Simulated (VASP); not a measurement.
Runs of VASP 6.6.1 on Mg2Ge2N. The structure is that of space group P-3m1 (No. 164), or close to it. The cells are those of the table. 

```tsv
task	potentials or basis	cell	k mesh	cutoff (eV)	second run	gap on the mesh (eV)	pressure (GPa)	largest force (eV/Å)
single point	VASP PAW PBE potentials, release 64 (Mg_sv, Ge_d, N)	a = 3.156, b = 3.156, c = 8.474 Å, angles 90.0, 90.0, 120.0°, 5 atoms	6 × 6 × 2	600	valence_matched	none	(b)	(a)
single point	VASP PAW PBE potentials, release 64 (Mg, Ge_d, N)	a = 3.156, b = 3.156, c = 8.474 Å, angles 90.0, 90.0, 120.0°, 5 atoms	6 × 6 × 2	520	-	none	21.0	5.13
single point	VASP PAW PBE potentials, release 64 (Mg, Ge_d, N)	a = 3.269, b = 3.269, c = 8.865 Å, angles 90.0, 90.0, 120.0°, 5 atoms	12 × 12 × 4	520	-	none	-0.1	0.05
single point	VASP PAW PBE potentials, release 64 (Mg, Ge_d, N)	a = 3.279, b = 3.279, c = 8.772 Å, angles 90.0, 90.0, 120.0°, 5 atoms	6 × 6 × 2	520	-	none	0.0	0.05
relaxation of cell and atoms	VASP PAW PBE potentials, release 64 (Mg, Ge_d, N)	relaxed from a = 3.156, b = 3.156, c = 8.474 Å, angles 90.0, 90.0, 120.0°, 5 atoms	6 × 6 × 2	600	-	none	-0.2	0.03
```

Alike in all rows: level PBE; no spin polarisation; smearing gaussian 0.1 eV.

Problem. Fill in the values left out.

Solution. (a) 5.14; (b) 20.8.

Caveats: some runs use coarse meshes; forces of over 1 eV/Å act on the atoms, so gaps and moduli don't describe the material at rest (some runs); the cutoff is under 1.25 times the usual one of these potentials, so pressure, stress and relaxed cells hold a basis-set (Pulay) error (some runs).

A k mesh can miss the band edges, and the runs leave out spin-orbit coupling on Ge.

A gap of «none» marks levels without a gap at the run's occupations.

The runs don't all hold the same shells in valence.

Checking the settings:

There is a fault in the input of one of the VASP runs behind these results (Mg2Ge2N, PBE, 6×6×2 mesh, Mg_sv Ge_d). ENCUT = 600 eV leaves little margin over the default cutoff (ENMAX) of the Mg_sv potential. An incomplete basis shows most in the stress, where it acts as a false pressure (Pulay stress), and so also in a relaxed cell. The usual choice for stresses is about 1.3 times the largest ENMAX.

The run was repeated with this line in the INCAR, and nothing else changed:

```
ENCUT = 650
```

|  | first run | second run |
| --- | --- | --- |
| pressure (GPa) | 20.80 | 20.59 |
| largest force on an atom (eV/Å) | 5.137 | 5.135 |

With the change the pressure falls by 0.21 GPa. As far as this setting goes, the second run's values are the better ones. The other settings and the input cell are as before, and weren't tested.

Both runs used VASP 6.6.1, the later one in a build with local bug fixes that don't change this comparison. The second took 39 s on one core of an Intel Xeon 6975P-C, on a shared host.

Launch command of the runs: `mpirun -np 1 vasp_std > vasp.out`
